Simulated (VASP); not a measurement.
# TiO2 (Rutile): quasiparticle gap under strain

How does the quasiparticle gap of TiO2 (Rutile) follow strain, and does the starting functional get the slope right? The cell is of the rutile type, one of the forms listed for this formula. The start is a cell from a database of measured crystal structures.

Method: PBE, no spin polarisation; plane waves and PAW (Ti_sv, O), in the first sound run; inputs show where later runs differ, in VASP 6.6.1.

Most raw output is cut from this account.

## (1) Starting point

It takes space group P4_2/mnm (No. 136, tetragonal). Conventional cell: a = 4.592 Å, b = 4.592 Å, c = 2.957 Å, α = 90.00°, β = 90.00°, γ = 90.00°. Ti has 6 O at 1.95 to 1.98 Å nearest. O has 3 Ti at 1.95 to 1.98 Å nearest. Farther neighbours and most contacts between anions are not listed.

Structure file:

```cif
data_structure
_symmetry_space_group_name_H-M 'P4_2/mnm'
_symmetry_Int_Tables_number 136
_cell_length_a 4.5922
_cell_length_b 4.5922
_cell_length_c 2.9574
_cell_angle_alpha 90.000
_cell_angle_beta 90.000
_cell_angle_gamma 90.000
_cell_volume 62.37
loop_
_atom_site_label
_atom_site_type_symbol
_atom_site_symmetry_multiplicity
_atom_site_Wyckoff_symbol
_atom_site_fract_x
_atom_site_fract_y
_atom_site_fract_z
_atom_site_occupancy
Ti1 Ti 2 a 0.50000 0.50000 0.50000 1
O1 O 4 f 0.80496 0.19504 0.50000 1
```

## (2) Relaxation

The atoms are relaxed first inside the given cell, which is kept (ISIF = 2), since band edges depend on the positions.

INCAR

```
SYSTEM = TiO2
PREC = Accurate
ENCUT = 520
EDIFF = 1E-06
NELM = 100
ISMEAR = 0
SIGMA = 0.05
LREAL = .FALSE.
ALGO = Normal
GGA = PE
NBANDS = 30
LASPH = .TRUE.
LWAVE = .FALSE.
LCHARG = .FALSE.
KPAR = 8
IBRION = 2
NSW = 60
ISIF = 2
EDIFFG = -0.01
```

POSCAR

```
TiO2
1.0
    4.5922000000      0.0000000000      0.0000000000
    0.0000000000      4.5922000000      0.0000000000
    0.0000000000      0.0000000000      2.9574000000
Ti O
2 4
Direct
    0.5000000000      0.5000000000      0.5000000000
    0.0000000000      0.0000000000      0.0000000000
    0.8049600000      0.1950400000      0.5000000000
    0.6950400000      0.6950400000      0.0000000000
    0.1950400000      0.8049600000      0.5000000000
    0.3049600000      0.3049600000      0.0000000000
```

KPOINTS

```
Automatic mesh
0
Gamma
5 5 7
0 0 0
```

Potentials, in the order of the species: Ti_sv and O (PBE family, release 64).

Command:

```bash
$ mpirun -np 8 vasp_std
```

The job ended after 9.6 s (8 MPI ranks of Intel Xeon 6975P-C (Granite Rapids), shared host; peak memory 1.6 GiB).

The run keeps the 16 symmetry operations of its start, so it cannot find a distortion of lower symmetry.

Relaxation path:

| step | energy less that of the first step (eV) | largest force (eV/Å) |
| --- | --- | --- |
| 1 | 0.0000 | 0.1258 |
| 2 | -0.0015 | 0.0023 |

The relaxed structure:

```cif
data_structure
_symmetry_space_group_name_H-M 'P 1'
_symmetry_Int_Tables_number 1
_cell_length_a 4.5922
_cell_length_b 4.5922
_cell_length_c 2.9574
_cell_angle_alpha 90.000
_cell_angle_beta 90.000
_cell_angle_gamma 90.000
_cell_volume 62.37
loop_
_atom_site_label
_atom_site_type_symbol
_atom_site_fract_x
_atom_site_fract_y
_atom_site_fract_z
_atom_site_occupancy
Ti1 Ti 0.50000 0.50000 0.50000 1
Ti2 Ti 0.00000 0.00000 0.00000 1
O3 O 0.80403 0.19597 0.50000 1
O4 O 0.69597 0.69597 0.00000 1
O5 O 0.19597 0.80403 0.50000 1
O6 O 0.30403 0.30403 0.00000 1
```

Numbers from this step:

```yaml
free_energy_toten: -53.6435 eV
fermi_energy: 5.167 eV
pressure: 5.774 GPa
```

At PBE, with these data sets, the largest force is down to 0.0023 eV/Å.

## (3) Ground state

This step: PBE, no spin polarisation; plane waves and PAW (Ti_sv_GW, O_GW) (VASP 6.6.1).

The orbitals come from a self-consistent PBE run with a tight EDIFF and a narrow smearing. KPOINTS_OPT adds the bands along a path, which shows whether the mesh holds the band edges.

INCAR

```
SYSTEM = TiO2
PREC = Accurate
ENCUT = 440
EDIFF = 1E-08
NELM = 100
ISMEAR = 0
SIGMA = 0.01
LREAL = .FALSE.
ALGO = Normal
GGA = PE
NBANDS = 30
LASPH = .TRUE.
LORBIT = 11
LWAVE = .TRUE.
LCHARG = .FALSE.
KPAR = 8
```

POSCAR

```
TiO2
1.0
    4.5922000000      0.0000000000      0.0000000000
    0.0000000000      4.5922000000      0.0000000000
    0.0000000000      0.0000000000      2.9574000000
Ti O
2 4
Direct
    0.5000000000      0.5000000000      0.5000000000
    0.0000000000      0.0000000000      0.0000000000
    0.8040255103      0.1959744897      0.5000000000
    0.6959744897      0.6959744897      0.0000000000
    0.1959744897      0.8040255103      0.5000000000
    0.3040255103      0.3040255103      0.0000000000
```

KPOINTS

```
Automatic mesh
0
Gamma
4 4 4
0 0 0
```

KPOINTS_OPT

```
Line mode
12
Line-mode
Reciprocal
  0.00000000   0.00000000   0.00000000 GAMMA
  0.00000000   0.50000000   0.00000000 X

  0.00000000   0.50000000   0.00000000 X
  0.50000000   0.50000000   0.00000000 M

  0.50000000   0.50000000   0.00000000 M
  0.00000000   0.00000000   0.00000000 GAMMA

  0.00000000   0.00000000   0.00000000 GAMMA
  0.00000000   0.00000000   0.50000000 Z

  0.00000000   0.00000000   0.50000000 Z
  0.00000000   0.50000000   0.50000000 R

  0.00000000   0.50000000   0.50000000 R
  0.50000000   0.50000000   0.50000000 A

  0.50000000   0.50000000   0.50000000 A
  0.00000000   0.00000000   0.50000000 Z

  0.00000000   0.50000000   0.00000000 X
  0.00000000   0.50000000   0.50000000 R

  0.50000000   0.50000000   0.00000000 M
  0.50000000   0.50000000   0.50000000 A
```

Potentials, in the order of the species: Ti_sv_GW and O_GW (PBE family, release 64).

Command:

```bash
$ mpirun -np 8 vasp_std
```

Wall time 22 s (8 MPI ranks); peak memory 1.6 GiB.

This step gave:

```
free energy (TOTEN)               : -58.2085 eV
Fermi energy                      : 4.973 eV
pressure                          : 0.8939 GPa
least gap on mesh and path        : 1.844 eV
least direct gap on mesh and path : 1.844 eV
```

The highest empty bands on the path are converged less tightly, to about 0.1 eV. The electronic bands at the labelled points (eV, zero at the valence-band top; v1 is the highest filled band, c1 the lowest empty one):

| point | v4 | v3 | v2 | v1 | c1 | c2 | c3 | c4 |
| --- | --- | --- | --- | --- | --- | --- | --- | --- |
| Γ | -0.72 | -0.47 | -0.47 | 0.00 | 1.84 | 2.13 | 2.38 | 2.48 |
| 0.55 of the way | -1.60 | -1.14 | -0.86 | -0.28 | 2.18 | 2.49 | 2.75 | 2.83 |
| X | -1.67 | -1.67 | -0.75 | -0.75 | 2.51 | 2.51 | 3.02 | 3.02 |
| 0.45 of the way | -1.52 | -1.52 | -1.06 | -1.06 | 2.29 | 2.29 | 2.79 | 2.79 |
| M | -1.33 | -1.33 | -1.09 | -1.09 | 1.88 | 1.88 | 2.51 | 2.51 |
| 0.45 of the way | -1.81 | -1.23 | -1.19 | -0.50 | 1.91 | 2.50 | 2.53 | 3.01 |
| Γ | -0.72 | -0.47 | -0.47 | 0.00 | 1.84 | 2.13 | 2.38 | 2.48 |
| 0.55 of the way | -1.72 | -1.66 | -1.66 | -0.61 | 2.24 | 2.57 | 2.91 | 3.20 |
| Z | -2.40 | -2.40 | -1.43 | -1.43 | 2.97 | 2.97 | 3.16 | 3.16 |
| 0.45 of the way | -1.88 | -1.88 | -1.61 | -1.61 | 2.52 | 2.52 | 3.17 | 3.17 |
| R | -2.05 | -2.05 | -1.05 | -1.05 | 1.90 | 1.90 | 3.19 | 3.19 |
| 0.55 of the way | -1.50 | -1.50 | -0.86 | -0.86 | 2.21 | 2.21 | 3.20 | 3.20 |
| A | -1.31 | -1.31 | -0.68 | -0.68 | 2.59 | 2.59 | 3.19 | 3.19 |
| 0.55 of the way | -1.95 | -1.68 | -1.40 | -1.34 | 2.15 | 2.80 | 3.17 | 3.18 |
| Z | -2.40 | -2.40 | -1.43 | -1.43 | 2.97 | 2.97 | 3.16 | 3.16 |
| jump to X | -1.67 | -1.67 | -0.75 | -0.75 | 2.51 | 2.51 | 3.02 | 3.02 |
| 0.45 of the way | -2.05 | -2.05 | -0.81 | -0.81 | 2.60 | 2.60 | 3.14 | 3.14 |
| R | -2.05 | -2.05 | -1.05 | -1.05 | 1.90 | 1.90 | 3.19 | 3.19 |
| jump to M | -1.33 | -1.33 | -1.09 | -1.09 | 1.88 | 1.88 | 2.51 | 2.51 |
| 0.45 of the way | -1.87 | -1.87 | -1.46 | -1.46 | 2.57 | 2.57 | 2.81 | 2.81 |
| A | -1.31 | -1.31 | -0.68 | -0.68 | 2.59 | 2.59 | 3.19 | 3.19 |

Of the projections kept (Ti, O), the largest for each band there; the rest of the weight can lie on other orbitals:

| point | v4 | v3 | v2 | v1 | c1 | c2 | c3 | c4 |
| --- | --- | --- | --- | --- | --- | --- | --- | --- |
| Γ | O 0.95 | O 0.97 | O 0.97 | O 0.96 | Ti 0.98 | Ti 0.90 | Ti 0.96 | Ti 1.00 |
| X | O 0.85 | O 0.85 | O 0.97 | O 0.97 | Ti 0.87 | Ti 0.87 | Ti 0.91 | Ti 0.91 |
| M | O 0.94 | O 0.94 | O 0.94 | O 0.94 | Ti 0.96 | Ti 0.96 | Ti 1.00 | Ti 1.00 |
| Γ | O 0.95 | O 0.97 | O 0.97 | O 0.96 | Ti 0.98 | Ti 0.90 | Ti 0.96 | Ti 1.00 |
| Z | O 0.84 | O 0.84 | O 0.90 | O 0.90 | Ti 0.84 | Ti 0.84 | Ti 0.96 | Ti 0.96 |
| R | O 0.76 | O 0.76 | O 0.98 | O 0.98 | Ti 0.98 | Ti 0.98 | Ti 0.97 | Ti 0.97 |

The cell has a gap of 1.84 eV on mesh and path.

## (4) Empty bands

The next step needs empty bands that the ground-state run didn't converge, so the Hamiltonian is diagonalised exactly for NBANDS bands, in a single step. LOPTICS writes the k-derivatives of the orbitals (WAVEDER), which give the long-wavelength limit of the screening.

INCAR

```
SYSTEM = TiO2
PREC = Accurate
ENCUT = 440
ISMEAR = 0
SIGMA = 0.01
LREAL = .FALSE.
GGA = PE
NBANDS = 192
LASPH = .TRUE.
ALGO = Exact
NELM = 1
LWAVE = .TRUE.
LCHARG = .FALSE.
LOPTICS = .TRUE.
NEDOS = 1000
CSHIFT = 0.1
```

POSCAR is that of step 3.

KPOINTS is that of step 3.

Command:

```bash
$ mpirun -np 8 vasp_std
```

Wall time 16 s (8 MPI ranks); peak memory 1.9 GiB.

The gap is read at the computed k points alone, so it is an upper bound if they miss the band edges.

A gap read on the k-mesh alone can miss the band edges.

This step gave:

```
gap on the k-mesh              : 1.844 eV
least direct gap on the k-mesh : 1.844 eV
```

WAVECAR now holds 192 bands for 48 electrons. Its independent-particle dielectric tensor has xx, yy, zz = 7.7, 7.7, 9.4 on this mesh, which isn't tested for convergence in mesh or bands and lacks local fields.

## (5) G0W0

This step: G0W0 on PBE, no spin polarisation; plane waves and PAW (Ti_sv_GW, O_GW) (VASP 6.6.1).

One pass of GW corrects the levels to first order, with G and W from the starting orbitals.

INCAR

```
SYSTEM = TiO2
PREC = Accurate
ENCUT = 440
ISMEAR = 0
SIGMA = 0.01
LREAL = .FALSE.
GGA = PE
NBANDS = 192
LASPH = .TRUE.
ALGO = EVGW0
NELMGW = 1
ENCUTGW = 120
NOMEGA = 48
PRECFOCK = Fast
NBANDSGW = 32
LWAVE = .FALSE.
LCHARG = .FALSE.
```

POSCAR is that of step 4.

KPOINTS is that of step 4.

Command:

```bash
$ mpirun -np 8 vasp_std
```

It took 4.2 min on 8 MPI ranks; peak memory 2 GiB.

Numbers from this step:

| Property | Result |
| --- | --- |
| quasiparticle gap on the mesh | 3.425 eV |
| smallest direct quasiparticle gap on the mesh | 3.479 eV |
| gap of the starting orbitals on the mesh | 1.844 eV |

GW takes the gap from 1.844 to 3.425 eV. The value holds for 192 bands, ENCUTGW = 120 eV and this mesh, and isn't shown to be converged in them. VASP warns that the automatic setting of its frequency mesh failed and advises more k points, so the value is in doubt.

## (6) Ground state of a strained cell, scale 0.98

This step: PBE, no spin polarisation; plane waves and PAW (Ti_sv_GW, O_GW) (VASP 6.6.1).

The two in-plane lattice vectors are scaled by 0.98, at the same cutoff, mesh and band count, and the chain is run again.

INCAR

```
SYSTEM = TiO2
PREC = Accurate
ENCUT = 440
EDIFF = 1E-08
NELM = 100
ISMEAR = 0
SIGMA = 0.01
LREAL = .FALSE.
ALGO = Normal
GGA = PE
NBANDS = 30
LASPH = .TRUE.
LORBIT = 11
LWAVE = .TRUE.
LCHARG = .FALSE.
KPAR = 8
```

Edit POSCAR of step 5 so:

```diff
@@ -2,4 +2,4 @@
 1.0
-    4.5922000000      0.0000000000      0.0000000000
-    0.0000000000      4.5922000000      0.0000000000
+    4.5003560000      0.0000000000      0.0000000000
+    0.0000000000      4.5003560000      0.0000000000
     0.0000000000      0.0000000000      2.9574000000
```

KPOINTS is that of step 5.

Command:

```bash
$ mpirun -np 8 vasp_std
```

Elapsed: 8.2 s, on 8 MPI ranks; peak memory 1.4 GiB.

Numbers from this step:

```
free energy (TOTEN)            : -58.0433 eV
Fermi energy                   : 5.544 eV
pressure                       : 10.75 GPa
gap on the k-mesh              : 1.919 eV
least direct gap on the k-mesh : 1.919 eV
```

The run ends at a pressure of 10.75 GPa, with forces up to 0.12 eV/Å.

## (7) Empty bands, scale 0.98

The empty bands are made again, for the run that follows.

INCAR

```
SYSTEM = TiO2
PREC = Accurate
ENCUT = 440
ISMEAR = 0
SIGMA = 0.01
LREAL = .FALSE.
GGA = PE
NBANDS = 192
LASPH = .TRUE.
ALGO = Exact
NELM = 1
LWAVE = .TRUE.
LCHARG = .FALSE.
LOPTICS = .TRUE.
NEDOS = 1000
CSHIFT = 0.1
```

POSCAR is that of step 6.

KPOINTS is that of step 6.

Command:

```bash
$ mpirun -np 8 vasp_std
```

The job ended after 14 s (8 MPI ranks; peak memory 1.8 GiB; 89 s of CPU time).

## (8) G0W0, scale 0.98

This step: G0W0 on PBE, no spin polarisation; plane waves and PAW (Ti_sv_GW, O_GW) (VASP 6.6.1).

G0W0 on the strained cell, with unchanged settings.

INCAR

```
SYSTEM = TiO2
PREC = Accurate
ENCUT = 440
ISMEAR = 0
SIGMA = 0.01
LREAL = .FALSE.
GGA = PE
NBANDS = 192
LASPH = .TRUE.
ALGO = EVGW0
NELMGW = 1
ENCUTGW = 120
NOMEGA = 48
PRECFOCK = Fast
NBANDSGW = 32
LWAVE = .FALSE.
LCHARG = .FALSE.
```

POSCAR is that of step 7.

KPOINTS is that of step 7.

Command:

```bash
$ mpirun -np 8 vasp_std
```

Wall time 3.6 min (8 MPI ranks); peak memory 1.9 GiB.

The gap is now 3.513 eV, +88 meV against the unstrained cell.

## (9) Ground state of a strained cell, scale 0.99

This step: PBE, no spin polarisation; plane waves and PAW (Ti_sv_GW, O_GW) (VASP 6.6.1).

The two in-plane lattice vectors are scaled by 0.99, at the same cutoff, mesh and band count, and the chain is run again.

INCAR

```
SYSTEM = TiO2
PREC = Accurate
ENCUT = 440
EDIFF = 1E-08
NELM = 100
ISMEAR = 0
SIGMA = 0.01
LREAL = .FALSE.
ALGO = Normal
GGA = PE
NBANDS = 30
LASPH = .TRUE.
LORBIT = 11
LWAVE = .TRUE.
LCHARG = .FALSE.
KPAR = 8
```

Edit POSCAR of step 8 so:

```diff
@@ -2,4 +2,4 @@
 1.0
-    4.5003560000      0.0000000000      0.0000000000
-    0.0000000000      4.5003560000      0.0000000000
+    4.5462780000      0.0000000000      0.0000000000
+    0.0000000000      4.5462780000      0.0000000000
     0.0000000000      0.0000000000      2.9574000000
```

KPOINTS is that of step 8.

Command:

```bash
$ mpirun -np 8 vasp_std
```

Run time: 6.4 s. Hardware: 8 MPI ranks; peak memory 1.4 GiB.

The run ends at a pressure of 5.59 GPa, with forces up to 0.054 eV/Å.

## (10) Empty bands, scale 0.99

INCAR

```
SYSTEM = TiO2
PREC = Accurate
ENCUT = 440
ISMEAR = 0
SIGMA = 0.01
LREAL = .FALSE.
GGA = PE
NBANDS = 192
LASPH = .TRUE.
ALGO = Exact
NELM = 1
LWAVE = .TRUE.
LCHARG = .FALSE.
LOPTICS = .TRUE.
NEDOS = 1000
CSHIFT = 0.1
```

POSCAR is that of step 9.

KPOINTS is that of step 9.

Command:

```bash
$ mpirun -np 8 vasp_std
```

The job ended after 13 s (8 MPI ranks; peak memory 1.9 GiB).

## (11) G0W0, scale 0.99

This step: G0W0 on PBE, no spin polarisation; plane waves and PAW (Ti_sv_GW, O_GW) (VASP 6.6.1).

INCAR

```
SYSTEM = TiO2
PREC = Accurate
ENCUT = 440
ISMEAR = 0
SIGMA = 0.01
LREAL = .FALSE.
GGA = PE
NBANDS = 192
LASPH = .TRUE.
ALGO = EVGW0
NELMGW = 1
ENCUTGW = 120
NOMEGA = 48
PRECFOCK = Fast
NBANDSGW = 32
LWAVE = .FALSE.
LCHARG = .FALSE.
```

POSCAR is that of step 10.

KPOINTS is that of step 10.

Command:

```bash
$ mpirun -np 8 vasp_std
```

Wall time 3.2 min (8 MPI ranks); peak memory 2 GiB.

The gap is now 3.466 eV, +41 meV against the unstrained cell. VASP warns that the automatic setting of its frequency mesh failed and advises more k points, so the value is in doubt.

## Correction: the frequency grid was too coarse

Before these numbers are used, one warning in the log of the run of step 5 needs an answer:

```text
 -----------------------------------------------------------------------------
|                                                                             |
|           W    W    AA    RRRRR   N    N  II  N    N   GGGG   !!!           |
|           W    W   A  A   R    R  NN   N  II  NN   N  G    G  !!!           |
|           W    W  A    A  R    R  N N  N  II  N N  N  G       !!!           |
|           W WW W  AAAAAA  RRRRR   N  N N  II  N  N N  G  GGG   !            |
|           WW  WW  A    A  R   R   N   NN  II  N   NN  G    G                |
|           W    W  A    A  R    R  N    N  II  N    N   GGGG   !!!           |
|                                                                             |
|     Automatic setting of frequency mesh for GW failed. Frequency mesh       |
|     properly not suitable for determining QP energies. Consider             |
|     increasing number of kpoints.                                           |
|                                                                             |
 -----------------------------------------------------------------------------
```

With NOMEGA = 48 and the range left to VASP, the grid reaches 406 eV, and near 10 eV its points lie 0.72 eV apart. Its first step, 0.86 eV, is too large beside a starting gap of 1.84 eV. The warning suggests more k points, but the grid itself can be refined on the same mesh. A coarse grid also brings a wide broadening, because the default CSHIFT goes as OMEGAMAX/NOMEGA, and that shifts the quasiparticle levels.

The rerun takes more frequencies, sets the end of the grid's dense part (OMEGAMAX), and fixes CSHIFT so that grid and broadening can be tested one at a time. After a fresh ground state and empty bands, the GW step runs with these changes:

```diff
-NOMEGA = 48
+NOMEGA = 384
+MAXMEM = 1400
+OMEGAMAX = 30
+CSHIFT = 0.2
```

MAXMEM only caps each rank's memory. One finer run alone wouldn't show convergence, so it is part of a series:

| run | NOMEGA | OMEGAMAX (eV) | CSHIFT (eV) | spacing near 10 eV (eV) | grid warning | gap (eV) | wall time |
| --- | --- | --- | --- | --- | --- | --- | --- |
| first run | 48 | default | default | 0.72 | yes | 3.425 | 4.2 min |
| the same again | 48 | default | default | 0.72 | yes | 3.425 | 7.5 min |
| test | 192 | 30 | 0.4 | 0.31 | no | 3.208 | 7.7 min |
| test | 192 | 30 | 0.2 | 0.31 | no | 3.180 | 5.7 min |
| rerun | 384 | 30 | 0.2 | 0.15 | no | 3.188 | 8.1 min |

Doubling the grid from 192 to 384 points moves the gap by 8 meV, and the warning is gone. Halving the broadening from 0.4 to 0.2 eV moves it by 29 meV. So the frequency integration is now good to about 0.03 eV. Differences are taken before rounding. The first run was on 8 MPI ranks of Intel Xeon 6975P-C (Granite Rapids), shared host. The new runs used another build of VASP 6.6.1, on 8 MPI ranks of AMD EPYC (Zen 3) in a virtual machine, shared host.

Each of these GW runs was repeated in this way:

| run | first gap (eV) | rerun (eV) | change (eV) | direct gap (eV) | NOMEGA | last doubling (eV) | wall time, on various hosts |
| --- | --- | --- | --- | --- | --- | --- | --- |
| G0W0 on PBE, first cell vector 4.592 Å (step 5) | 3.425 | 3.188 | -0.237 | 3.479 → 3.238 | 48 → 384 | +0.008 | 4.2 min (8 ranks) → 8.1 min (8 ranks) |
| G0W0 on PBE, first cell vector 4.500 Å (step 8) | 3.513 | 3.292 | -0.220 | 3.575 → 3.352 | 48 → 384 | +0.003 | 3.6 min (8 ranks) → 5.6 min (8 ranks) |
| G0W0 on PBE, first cell vector 4.546 Å (step 11) | 3.466 | 3.237 | -0.228 | 3.525 → 3.294 | 48 → 384 | +0.002 | 3.2 min (8 ranks) → 6.7 min (8 ranks) |

The coarse grids put every gap too high, by 0.22 to 0.24 eV. The reruns' values replace them. Differences between these gaps change by up to 0.016 eV. Any other number above that rests on the quasiparticle levels is still that of the coarse grid. The reruns keep the bands, response cutoff and k mesh of the first, so they say nothing about convergence in those.

(Part 1 of 2 ends here.)

[Lines on the potential files, build, host, timing and source positions are cut from VASP's logs without a mark.]

[Logs are printed without paths, hosts, clocks, repeated set-up lines and the standing remarks that a program may print on its own settings, such as how far it seeks lower states.]

[Hosts, paths, dates, database ids (printed as entryN), source tags and the programs' standing remarks are cut or masked in the printed files.]

[Pressures printed for these runs are not shown converged in the cutoff: they can be off by several GPa and have the wrong sign.]

[In band tables of VASP the shares of atoms and orbitals are scaled to a sum of 1 inside the atoms' spheres.]
